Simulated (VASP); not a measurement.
**GW on CuI (Marshite)**

How does the gap of CuI (Marshite) change from the starting functional to GW? The cell is of the zinc-blende type, one of the forms listed for this formula. The start is a cell from a database of measured crystal structures.

Calculated with VASP 6.6.1; PBE; plane waves and PAW (Cu_GW, I_GW), in the first sound run; inputs show where later runs differ.

Report form: the programs' logs are mostly left out.

The database entry behind the starting cell differs from later determinations by our own check (about 0.15 % long (mineral sample)), so it need not match the best structure at ambient conditions.

## 1. The starting structure

Symmetry: F-43m, No. 216, cubic system. The conventional cell has a = 6.063 Å, b = 6.063 Å, c = 6.063 Å, α = 90.00°, β = 90.00°, γ = 90.00°. Nearest to Cu lie 4 I at 2.63 Å. I has 4 Cu at 2.63 Å nearest. Farther neighbours and most contacts between anions are not listed.

## 2. Ground state

The orbitals come from a self-consistent PBE run with a tight EDIFF and a narrow smearing. KPOINTS_OPT adds the bands along a path, which shows whether the mesh holds the band edges.

INCAR reads:

```
SYSTEM = CuI
PREC = Accurate
ENCUT = 440
EDIFF = 1E-08
NELM = 100
ISMEAR = 0
SIGMA = 0.01
LREAL = .FALSE.
ALGO = Normal
GGA = PE
NBANDS = 15
LASPH = .TRUE.
LORBIT = 11
LWAVE = .TRUE.
LCHARG = .FALSE.
KPAR = 8
```

POSCAR reads:

```
CuI
1.0
    0.0000000000      3.0315000000      3.0315000000
    3.0315000000      0.0000000000      3.0315000000
    3.0315000000      3.0315000000      0.0000000000
Cu I
1 1
Direct
    0.2500000000      0.2500000000      0.2500000000
    0.0000000000      0.0000000000      0.0000000000
```

KPOINTS reads:

```
Automatic mesh
0
Gamma
6 6 6
0 0 0
```

KPOINTS_OPT reads:

```
Line mode
12
Line-mode
Reciprocal
  0.00000000   0.00000000   0.00000000 GAMMA
  0.50000000   0.00000000   0.50000000 X

  0.50000000   0.00000000   0.50000000 X
  0.50000000   0.25000000   0.75000000 W

  0.50000000   0.25000000   0.75000000 W
  0.37500000   0.37500000   0.75000000 K

  0.37500000   0.37500000   0.75000000 K
  0.00000000   0.00000000   0.00000000 GAMMA

  0.00000000   0.00000000   0.00000000 GAMMA
  0.50000000   0.50000000   0.50000000 L

  0.50000000   0.50000000   0.50000000 L
  0.62500000   0.25000000   0.62500000 U

  0.62500000   0.25000000   0.62500000 U
  0.50000000   0.25000000   0.75000000 W

  0.50000000   0.25000000   0.75000000 W
  0.50000000   0.50000000   0.50000000 L

  0.50000000   0.50000000   0.50000000 L
  0.37500000   0.37500000   0.75000000 K

  0.62500000   0.25000000   0.62500000 U
  0.50000000   0.00000000   0.50000000 X
```

Potentials, in the order of the species: Cu_GW and I_GW (PBE family, release 64).

Launch:

```
mpirun -np 8 vasp_std
```

It took 8.4 s on 8 MPI ranks of Intel Xeon 6975P-C (Granite Rapids), shared host; peak memory 1.5 GiB; 54 s of CPU time.

This step gave:

| Quantity | Value |
| --- | --- |
| free energy (TOTEN) | -5.575 eV |
| Fermi energy | 4.013 eV |
| pressure | 0.02584 GPa |
| least gap on mesh and path | 1.112 eV |
| least direct gap on mesh and path | 1.112 eV |

The highest empty bands on the path are converged less tightly, to about 0.1 eV. The electronic bands at the labelled points (eV, zero at the valence-band top; v1 is the highest filled band, c1 the lowest empty one):

| point | v4 | v3 | v2 | v1 | c1 | c2 | c3 | c4 |
| --- | --- | --- | --- | --- | --- | --- | --- | --- |
| Γ | -1.85 | 0.00 | 0.00 | 0.00 | 1.11 | 4.89 | 4.89 | 4.89 |
| 0.55 of the way | -1.80 | -1.17 | -0.98 | -0.98 | 3.16 | 3.37 | 7.04 | 7.09 |
| X | -1.79 | -1.76 | -1.49 | -1.49 | 2.71 | 2.90 | 9.17 | 9.77 |
| 0.45 of the way | -1.86 | -1.77 | -1.54 | -1.36 | 3.28 | 3.41 | 7.97 | 8.14 |
| W | -1.90 | -1.77 | -1.60 | -1.26 | 4.49 | 4.66 | 6.01 | 6.39 |
| 0.45 of the way | -1.85 | -1.74 | -1.57 | -1.25 | 3.75 | 4.65 | 6.59 | 6.98 |
| K | -1.82 | -1.71 | -1.50 | -1.24 | 3.09 | 4.62 | 7.55 | 7.87 |
| 0.55 of the way | -1.83 | -1.24 | -0.95 | -0.32 | 2.94 | 4.85 | 5.53 | 5.65 |
| Γ | -1.85 | 0.00 | 0.00 | 0.00 | 1.11 | 4.89 | 4.89 | 4.89 |
| 0.45 of the way | -1.86 | -1.17 | -0.32 | -0.32 | 2.23 | 5.26 | 5.40 | 5.40 |
| L | -1.82 | -1.78 | -0.71 | -0.71 | 2.14 | 5.43 | 5.43 | 7.39 |
| 0.45 of the way | -1.83 | -1.73 | -1.16 | -0.89 | 3.04 | 4.89 | 6.13 | 7.22 |
| U | -1.82 | -1.71 | -1.50 | -1.24 | 3.09 | 4.62 | 7.55 | 7.87 |
| 0.45 of the way | -1.84 | -1.73 | -1.56 | -1.25 | 3.57 | 4.64 | 6.80 | 7.14 |
| W | -1.90 | -1.77 | -1.60 | -1.26 | 4.49 | 4.66 | 6.01 | 6.39 |
| 0.45 of the way | -1.84 | -1.72 | -1.35 | -1.04 | 3.62 | 4.66 | 6.19 | 7.55 |
| L | -1.82 | -1.78 | -0.71 | -0.71 | 2.14 | 5.43 | 5.43 | 7.39 |
| 0.45 of the way | -1.83 | -1.73 | -1.16 | -0.89 | 3.04 | 4.89 | 6.13 | 7.22 |
| K | -1.82 | -1.71 | -1.50 | -1.24 | 3.09 | 4.62 | 7.55 | 7.87 |
| jump to U | -1.82 | -1.71 | -1.50 | -1.24 | 3.09 | 4.62 | 7.55 | 7.87 |
| 0.45 of the way | -1.79 | -1.79 | -1.48 | -1.41 | 2.89 | 3.48 | 8.33 | 8.90 |
| X | -1.79 | -1.76 | -1.49 | -1.49 | 2.71 | 2.90 | 9.17 | 9.77 |

Of the projections kept (Cu, I), the largest for each band there; the rest of the weight can lie on other orbitals:

| point | v4 | v3 | v2 | v1 | c1 | c2 | c3 | c4 |
| --- | --- | --- | --- | --- | --- | --- | --- | --- |
| Γ | Cu 0.99 | Cu 0.64 | Cu 0.64 | Cu 0.64 | Cu 0.53 | Cu 0.60 | Cu 0.60 | Cu 0.60 |
| X | Cu 0.98 | Cu 1.00 | Cu 0.93 | Cu 0.93 | Cu 0.63 | Cu 0.66 | I 0.79 | I 0.53 |
| W | Cu 0.97 | Cu 1.00 | Cu 0.99 | Cu 0.93 | I 0.53 | I 0.65 | Cu 0.58 | I 0.56 |
| K | Cu 1.00 | Cu 0.98 | Cu 0.97 | Cu 0.88 | Cu 0.62 | I 0.58 | I 0.68 | I 0.59 |
| Γ | Cu 0.99 | Cu 0.64 | Cu 0.64 | Cu 0.64 | Cu 0.53 | Cu 0.60 | Cu 0.60 | Cu 0.60 |
| L | Cu 0.99 | Cu 0.99 | Cu 0.74 | Cu 0.74 | Cu 0.62 | Cu 0.55 | Cu 0.55 | I 0.74 |

The cell has a gap of 1.11 eV on mesh and path. Spin-orbit coupling is left out, which can shift or reorder these edges.

## 3. Empty bands

ALGO = Exact makes the empty bands from the converged ground state in one step. LOPTICS writes the k-derivatives of the orbitals (WAVEDER), which give the long-wavelength limit of the screening.

INCAR reads:

```
SYSTEM = CuI
PREC = Accurate
ENCUT = 440
ISMEAR = 0
SIGMA = 0.01
LREAL = .FALSE.
GGA = PE
NBANDS = 128
LASPH = .TRUE.
ALGO = Exact
NELM = 1
LWAVE = .TRUE.
LCHARG = .FALSE.
LOPTICS = .TRUE.
NEDOS = 1000
CSHIFT = 0.1
```

POSCAR is that of step 2.

KPOINTS is that of step 2.

Launch:

```
mpirun -np 8 vasp_std
```

Run time: 8.4 s. Hardware: 8 MPI ranks; peak memory 1.6 GiB; 54 s of CPU time.

The gap is read at the computed k points alone, so it is an upper bound if they miss the band edges.

Numbers from this step:

* gap on the k-mesh: 1.112 eV
* least direct gap on the k-mesh: 1.112 eV

WAVECAR now holds 128 bands for 18 electrons. Its independent-particle dielectric tensor has xx, yy, zz = 7.5, 7.5, 7.5 on this mesh, which isn't tested for convergence in mesh or bands and lacks local fields.

## 4. G0W0, ENCUTGW 100, bands in the sums 128

This step: G0W0 on PBE; plane waves and PAW (Cu_GW, I_GW) (VASP 6.6.1).

G0W0 keeps orbitals and screening fixed and shifts each of the lowest NBANDSGW levels once.

INCAR reads:

```
SYSTEM = CuI
PREC = Accurate
ENCUT = 440
ISMEAR = 0
SIGMA = 0.01
LREAL = .FALSE.
GGA = PE
NBANDS = 128
LASPH = .TRUE.
ALGO = EVGW0
NELMGW = 1
ENCUTGW = 100
NOMEGA = 48
PRECFOCK = Fast
NBANDSGW = 24
LWAVE = .FALSE.
LCHARG = .FALSE.
```

POSCAR is that of step 3.

KPOINTS is that of step 3.

Launch:

```
mpirun -np 8 vasp_std
```

Elapsed: 2.3 min, on 8 MPI ranks; peak memory 2.6 GiB; 15 min of CPU time.

This step gave:

```
quasiparticle gap on the mesh                 : 2.275 eV
smallest direct quasiparticle gap on the mesh : 2.275 eV
gap of the starting orbitals on the mesh      : 1.112 eV
```

GW takes the gap from 1.112 to 2.275 eV. Spin-orbit coupling is left out. The value holds for 128 bands, ENCUTGW = 100 eV and this mesh, and isn't shown to be converged in them.

## 5. Empty bands

This step: PBE; plane waves and PAW (Cu_GW, I_GW) (VASP 6.6.1).

The empty bands are made again, for the run that follows.

INCAR reads:

```
SYSTEM = CuI
PREC = Accurate
ENCUT = 440
ISMEAR = 0
SIGMA = 0.01
LREAL = .FALSE.
GGA = PE
NBANDS = 216
LASPH = .TRUE.
ALGO = Exact
NELM = 1
LWAVE = .TRUE.
LCHARG = .FALSE.
LOPTICS = .TRUE.
NEDOS = 1000
CSHIFT = 0.1
```

POSCAR is that of step 4.

KPOINTS is that of step 4.

Launch:

```
mpirun -np 8 vasp_std
```

Run time: 9 s. Hardware: 8 MPI ranks; peak memory 1.6 GiB; 56 s of CPU time.

WAVECAR now holds 216 bands for 18 electrons.

## 6. G0W0, ENCUTGW 140, bands in the sums 216

This step: G0W0 on PBE; plane waves and PAW (Cu_GW, I_GW) (VASP 6.6.1).

ENCUTGW rises to 140 eV and the bands with it, to about the number of plane waves under that cutoff.

INCAR reads:

```
SYSTEM = CuI
PREC = Accurate
ENCUT = 440
ISMEAR = 0
SIGMA = 0.01
LREAL = .FALSE.
GGA = PE
NBANDS = 216
LASPH = .TRUE.
ALGO = EVGW0
NELMGW = 1
ENCUTGW = 140
NOMEGA = 48
PRECFOCK = Fast
NBANDSGW = 24
LWAVE = .FALSE.
LCHARG = .FALSE.
```

POSCAR is that of step 5.

KPOINTS is that of step 5.

Launch:

```
mpirun -np 8 vasp_std
```

It took 3.9 min on 8 MPI ranks; peak memory 3.3 GiB; 25 min of CPU time.

The gap is now 2.178 eV, -97 meV against the GW run before. Spin-orbit coupling is left out.

## 7. Empty bands

This step: PBE; plane waves and PAW (Cu_GW, I_GW) (VASP 6.6.1).

INCAR reads:

```
SYSTEM = CuI
PREC = Accurate
ENCUT = 440
ISMEAR = 0
SIGMA = 0.01
LREAL = .FALSE.
GGA = PE
NBANDS = 312
LASPH = .TRUE.
ALGO = Exact
NELM = 1
LWAVE = .TRUE.
LCHARG = .FALSE.
LOPTICS = .TRUE.
NEDOS = 1000
CSHIFT = 0.1
```

POSCAR is that of step 6.

KPOINTS is that of step 6.

Launch:

```
mpirun -np 8 vasp_std
```

Elapsed: 9.6 s, on 8 MPI ranks; peak memory 1.6 GiB.

WAVECAR now holds 312 bands for 18 electrons.

## 8. G0W0, ENCUTGW 180, bands in the sums 312

This step: G0W0 on PBE; plane waves and PAW (Cu_GW, I_GW) (VASP 6.6.1).

ENCUTGW rises to 180 eV and the bands with it, to about the number of plane waves under that cutoff.

INCAR reads:

```
SYSTEM = CuI
PREC = Accurate
ENCUT = 440
ISMEAR = 0
SIGMA = 0.01
LREAL = .FALSE.
GGA = PE
NBANDS = 312
LASPH = .TRUE.
ALGO = EVGW0
NELMGW = 1
ENCUTGW = 180
NOMEGA = 48
PRECFOCK = Fast
NBANDSGW = 24
LWAVE = .FALSE.
LCHARG = .FALSE.
```

POSCAR is that of step 7.

KPOINTS is that of step 7.

Launch:

```
mpirun -np 8 vasp_std
```

Elapsed: 6.2 min, on 8 MPI ranks; peak memory 4.2 GiB; 40 min of CPU time.

The gap is now 2.121 eV, -57 meV against the GW run before. Spin-orbit coupling is left out.

## 9. Empty bands

This step: PBE; plane waves and PAW (Cu_GW, I_GW) (VASP 6.6.1).

INCAR reads:

```
SYSTEM = CuI
PREC = Accurate
ENCUT = 440
ISMEAR = 0
SIGMA = 0.01
LREAL = .FALSE.
GGA = PE
NBANDS = 416
LASPH = .TRUE.
ALGO = Exact
NELM = 1
LWAVE = .TRUE.
LCHARG = .FALSE.
LOPTICS = .TRUE.
NEDOS = 1000
CSHIFT = 0.1
```

POSCAR is that of step 8.

KPOINTS is that of step 8.

Launch:

```
mpirun -np 8 vasp_std
```

It took 9.2 s on 8 MPI ranks; peak memory 1.7 GiB.

WAVECAR now holds 416 bands for 18 electrons.

## 10. G0W0, ENCUTGW 220, bands in the sums 416

This step: G0W0 on PBE; plane waves and PAW (Cu_GW, I_GW) (VASP 6.6.1).

ENCUTGW rises to 220 eV and the bands with it, to about the number of plane waves under that cutoff.

INCAR reads:

```
SYSTEM = CuI
PREC = Accurate
ENCUT = 440
ISMEAR = 0
SIGMA = 0.01
LREAL = .FALSE.
GGA = PE
NBANDS = 416
LASPH = .TRUE.
ALGO = EVGW0
NELMGW = 1
ENCUTGW = 220
NOMEGA = 48
PRECFOCK = Fast
NBANDSGW = 24
LWAVE = .FALSE.
LCHARG = .FALSE.
```

POSCAR is that of step 9.

KPOINTS is that of step 9.

Launch:

```
mpirun -np 8 vasp_std
```

It took 9.8 min on 8 MPI ranks; peak memory 5.4 GiB; 63 min of CPU time.

The gap is now 2.110 eV, -10 meV against the GW run before. Spin-orbit coupling is left out.

## 11. Summary

This step: GW series: G0W0 on PBE; plane waves and PAW (VASP 6.6.1).

No new run; the numbers come from the runs before.

This step gave:

```
gap extrapolated to a complete basis        : 2.032 eV
direct gap extrapolated to a complete basis : 2.032 eV
```

Cost is wall time times ranks on a shared host, with the step that makes the empty bands. GW runs:

| level | bands | ENCUTGW (eV) | NOMEGA | k mesh | starting gap (eV) | quasiparticle gap (eV) | direct gap (eV) | cost (core minutes) |
| --- | --- | --- | --- | --- | --- | --- | --- | --- |
| G0W0 | 128 | 100 | 48 | 6x6x6 | 1.112 | 2.275 | 2.275 | 19.52 |
| G0W0 | 216 | 140 | 48 | 6x6x6 | 1.112 | 2.178 | 2.178 | 32 |
| G0W0 | 312 | 180 | 48 | 6x6x6 | 1.112 | 2.121 | 2.121 | 50.88 |
| G0W0 | 416 | 220 | 48 | 6x6x6 | 1.112 | 2.11 | 2.11 | 79.24 |

## 12. What came out

```json
{
 "G0W0 on PBE, 416 bands, ENCUTGW 220 eV, NOMEGA 48, mesh 6×6×6": "1.112 → 2.110 eV",
 "G0W0 on PBE, 128 bands, ENCUTGW 100 eV, NOMEGA 48, mesh 6×6×6": "1.112 → 2.275 eV",
 "gap at a complete basis (linear in ENCUTGW^-3/2)": "2.03 eV"
}
```

What this shows: G0W0 gives a quasiparticle gap of 2.110 eV on the mesh, 1.00 eV over the PBE gap on the same mesh. On mesh and path the starting valence top lies at Γ and the conduction bottom at Γ, so the starting gap is direct. Both points lie on the GW mesh. The steps of the series move the gap by -97, -57, -10 meV; the last costs 1.6 times the one before. The last step lies within a tolerance of 30 meV, picked for this account, and the last two together move the gap by -67 meV. Extrapolated from the last three points to a complete basis, the gap is 2.03 eV, -78 meV from the dearest run. The extrapolation removes the error of the response basis alone, at this mesh, ENCUT and data set. In Cu_GW the d shell is in the valence without all the semicore s and p states of the same shell; those stay frozen in the core, and how far that moves the GW gap wasn't tested here. Spin-orbit coupling is left out; with Cu and I in the cell it can split or shift band edges, by an amount that depends on which atoms form them and isn't tested here. Not tabulated here, as repeats of values shown or as unfit to read for their mesh, reference level or band range: eps2 curves (empty bands); eps1 curves and static values (empty bands); gaps (empty bands).

## Going back to the frequency grid

One setting of the run of step 6 needs a second look, although the log doesn't warn of it: the frequency grid. With NOMEGA = 48 and the range left to VASP, the grid reaches 181 eV, and near 10 eV its points lie 0.47 eV apart. A coarse grid also brings a wide broadening, because the default CSHIFT goes as OMEGAMAX/NOMEGA, and that shifts the quasiparticle levels.

The cure is more frequencies, with the end of the grid's dense part (OMEGAMAX) set by hand. CSHIFT is fixed as well, or the broadening would change with every grid. After a fresh ground state and empty bands, the GW step runs with these changes:

```diff
-NOMEGA = 48
+NOMEGA = 384
+MAXMEM = 1400
+OMEGAMAX = 30
+CSHIFT = 0.2
```

MAXMEM only caps each rank's memory. Started by `mpirun -np 8 vasp_std`, it gives these band edges in OUTCAR:

```text
 k-point   1 :       0.0000    0.0000    0.0000
  band No.  KS-energies  QP-energies   sigma(KS)   V_xc(KS)     V^pw_x(r,r')   Z            occupation Imag(sigma)
    ...
      9       3.9649       3.2288     -18.0415     -17.0006     -22.9810       0.7072       2.0000       0.0437
     10       5.0771       5.3755      -8.9406      -9.3204      -5.1192       0.7856       0.0000      -0.0528
```

One finer run alone wouldn't show convergence, so it is part of a series:

| run | NOMEGA | OMEGAMAX (eV) | CSHIFT (eV) | spacing near 10 eV (eV) | gap (eV) | wall time |
| --- | --- | --- | --- | --- | --- | --- |
| first run | 48 | default | default | 0.47 | 2.178 | 3.9 min |
| the same again | 48 | default | default | 0.47 | 2.178 | 5.7 min |
| test | 192 | 30 | 0.4 | 0.29 | 2.178 | 6 min |
| test | 192 | 30 | 0.2 | 0.29 | 2.145 | 8 min |
| rerun | 384 | 30 | 0.2 | 0.15 | 2.147 | 7.8 min |
| test | 384 | 30 | 0.1 | 0.15 | 2.135 | 7.7 min |

Doubling the grid from 192 to 384 points moves the gap by 2 meV. Halving the broadening from 0.4 to 0.2 eV moves it by 34 meV, and halving it again by 12 meV. The rerun is thus converged in the frequency integration to about 0.03 eV. Differences are taken before rounding. The first run was on 8 MPI ranks of Intel Xeon 6975P-C (Granite Rapids), shared host. The new runs used another build of VASP 6.6.1, on 8 MPI ranks of AMD EPYC (Zen 4) in a virtual machine, shared host.

Each of these GW runs was repeated in this way:

| run | first gap (eV) | rerun (eV) | change (eV) | NOMEGA | last doubling (eV) | wall time, on various hosts |
| --- | --- | --- | --- | --- | --- | --- |
| G0W0 on PBE, 128 bands, ENCUTGW 100 eV (step 4) | 2.275 | 2.245 | -0.030 | 48 → 384 | +0.001 | 2.3 min (8 ranks) → 4 min (8 ranks) |
| G0W0 on PBE, 216 bands, ENCUTGW 140 eV (step 6) | 2.178 | 2.147 | -0.031 | 48 → 384 | +0.002 | 3.9 min (8 ranks) → 7.8 min (8 ranks) |
| G0W0 on PBE, 312 bands, ENCUTGW 180 eV (step 8) | 2.121 | 2.099 | -0.022 | 48 → 384 | +0.001 | 6.2 min (8 ranks) → 9.2 min (13 ranks) |
| G0W0 on PBE, 416 bands, ENCUTGW 220 eV (step 10) | 2.110 | 2.097 | -0.013 | 48 → 384 | +0.013 | 9.8 min (8 ranks) → 22 min (16 ranks) |

The coarse grids put every gap too high, by 0.01 to 0.03 eV. The reruns' values replace them. Differences between these gaps change by up to 0.018 eV. The gap extrapolated in ENCUTGW^(-3/2) (from 3 runs) becomes 2.036 eV in place of 2.032 eV. Anything else that rests on VASP's first quasiparticle levels still carries the first grid's error. Convergence in the bands, the response cutoff and the k mesh is a separate matter, which this test doesn't settle.

[Lines on the potential files, build, host, timing and source positions are cut from VASP's logs without a mark.]

[Logs are printed without paths, hosts, clocks, repeated set-up lines and the standing remarks that a program may print on its own settings, such as how far it seeks lower states.]

[Hosts, paths, dates, database ids (printed as entryN), source tags and the programs' standing remarks are cut or masked in the printed files.]

[Pressures printed for these runs are not shown converged in the cutoff: they can be off by several GPa and have the wrong sign.]
